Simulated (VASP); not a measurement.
The system is Sr3O2.

```
Sr O
1.0
     4.23054    0.00000    0.00000
     0.00000    4.23054    0.00000
     0.00000    0.00000    4.23054
Sr O
3 2
Direct
  0.00000 0.50000 0.50000
  0.50000 0.00000 0.50000
  0.50000 0.50000 0.00000
  0.50000 0.50000 0.50000
  0.00000 0.00000 0.00000
```

| Quantity | Value |
| --- | --- |
| Program | VASP 6.6.1 |
| Task | relaxation of cell and atoms |
| Functional | PBE |
| Potentials or basis | VASP PAW PBE potentials, release 64 (Sr_sv, O) |
| Cutoff | 600 eV |
| k mesh | 4 × 4 × 4 |
| Occupations | gaussian, width 0.1 eV |
| Spin | no spin polarisation |

At the start: pressure 53.9 GPa; volume 15.14 Å³/atom.

Q: Where does the relaxation end?

A: Over 4 steps the energy falls by 1135.7 meV/atom and the volume is 25.04 Å³/atom (+65.4 %); space group Pm-3m (No. 221, to 0.05 Å).

Step by step:
```tsv
step	energy change (eV)	largest force (eV/Å)	pressure (GPa)	volume (Å³)
1	0.0000	0.0000	53.89	75.72
2	-5.2786	0.0000	-5.57	146.37
3	-5.6726	0.0000	0.82	122.76
4	-5.6783	0.0000	-0.06	125.22
```

Final structure:
```
Sr O
1.0
     5.00291    0.00000    0.00000
     0.00000    5.00291    0.00000
     0.00000    0.00000    5.00291
Sr O
3 2
Direct
  0.00000 0.50000 0.50000
  0.50000 0.00000 0.50000
  0.50000 0.50000 0.00000
  0.50000 0.50000 0.50000
  0.00000 0.00000 0.00000
```

Caveat: the k points lie up to 0.31 Å⁻¹ apart in the final cell; the volume moved by over 15 % at a fixed basis, so the end points are rough.

Cost: the PBE cell relaxation behind this (5 atoms in its input) took 3.6 min of wall time on one MPI rank of AMD EPYC 7R13. Launch command: `mpirun -np 1 vasp_std > vasp.out`. The host was shared with other jobs, which can slow a run.

A second look at the settings:

There is a warning in the output of the VASP run above:

```
Your highest band is occupied at some k-points! Unless you are
performing a calculation for an insulator or semiconductor, without
unoccupied bands, you have included TOO FEW BANDS!! Please increase
the parameter NBANDS in file INCAR to ensure that the highest band
is unoccupied at all k-points. It is always recommended to include
a few unoccupied bands to accelerate the convergence of
molecular-dynamics runs (even for insulators or semiconductors),
since the presence of unoccupied bands improves wavefunction
prediction and helps to suppress 'band-crossings'.
```

With 25 bands the highest one wasn't always empty. A run without an empty band can't tell whether further states should be occupied, and if they should, its results are off.

The run was repeated with this line in the INCAR, and nothing else changed:

```
NBANDS = 35
```

The warning no longer appears.

|  | first run | second run |
| --- | --- | --- |
| relaxed volume per atom (Å³) | 25.04 | 24.99 |
| relaxed length of the first cell vector (Å) | 5.003 | 5.000 |

Here the values hardly move, which could only be known by checking.

Both runs used VASP 6.6.1, the later one in a build with local bug fixes. The second took 84 s on one core of an Intel Xeon 6975P-C, on a shared host.
